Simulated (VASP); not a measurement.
Al: work function with PBEsol

The system is Al.

```
Al
1.0
     2.86095    0.00000    0.00000
     1.43048    2.47766    0.00000
     0.00000    0.00000   32.68767
Al
9
Direct
  0.33333 0.33333 0.21415
  0.66667 0.66667 0.28561
  0.00000 0.00000 0.35707
  0.33333 0.33333 0.42854
  0.66667 0.66667 0.50000
  0.00000 0.00000 0.57146
  0.33333 0.33333 0.64293
  0.66667 0.66667 0.71439
  0.00000 0.00000 0.78585
```

* Program: VASP 6.6.1
* Task: work function
* Functional: PBEsol
* Potentials or basis: VASP PAW PBE potentials, release 64 (Al)
* Cutoff: 520 eV
* k mesh: 16 × 16 × 1
* Occupations: gaussian, width 0.1 eV
* Spin: no spin polarisation
* Further INCAR settings: ALGO = Normal; EDIFF = 1e-06

The largest force is 0.070 eV/Å.

Forces on the atoms (eV/Å):
```
Al   0.000  0.000  0.023
Al   0.000  0.000  0.070
Al   0.000  0.000 -0.039
Al   0.000  0.000  0.005
Al   0.000  0.000  0.000
Al   0.000  0.000 -0.005
Al   0.000  0.000  0.039
Al   0.000  0.000 -0.070
Al   0.000  0.000 -0.023
```

Levels at points of the mesh, in eV from the Fermi level:
```tsv
k point	band 8	band 9	band 10	band 11	band 12	band 13	band 14	band 15	band 16	band 17
(0.00, 0.00, 0.00)	-6.37	-5.15	-3.98	-2.53	-1.05	0.45	1.92	3.13	4.07	4.23
(0.50, 0.00, 0.00)	-4.01	-3.47	-3.39	-2.86	-2.39	-1.66	-1.37	-0.57	-0.48	0.67
```

Run time: 2.3 min on 1 thread of Intel(R) Xeon(R) 6975P-C (Granite Rapids), on a shared host, peak memory 0.4 GiB.

Caveat: the bands computed are all filled at some k points, so no gap is given; the PAW data sets were made with another functional, which shifts forces and pressure a little.

Refining the calculation:

There is a warning in the output of the VASP run above:

```
Your highest band is occupied at some k-points! Unless you are
performing a calculation for an insulator or semiconductor, without
unoccupied bands, you have included TOO FEW BANDS!! Please increase
the parameter NBANDS in file INCAR to ensure that the highest band
is unoccupied at all k-points. It is always recommended to include
a few unoccupied bands to accelerate the convergence of
molecular-dynamics runs (even for insulators or semiconductors),
since the presence of unoccupied bands improves wavefunction
prediction and helps to suppress 'band-crossings'.
```

With 18 bands the highest one wasn't always empty. A run without an empty band can't tell whether further states should be occupied, and if they should, its results are off.

The run was repeated with this line in the INCAR, and nothing else changed:

```
NBANDS = 26
```

The warning no longer appears.

|  | first run | second run |
| --- | --- | --- |
| largest force on an atom (eV/Å) | 0.070 | 0.070 |

Here the values hardly move, which could only be known by checking.

Both runs used VASP 6.6.1, the later one in a build with local bug fixes. The second took 254 s on one core of an Intel Xeon 6975P-C, on a shared host.

The run was launched with:

```sh
cat potpaw_PBE.64/Al/POTCAR > POTCAR
mpirun -np 1 vasp_std > vasp.out
```
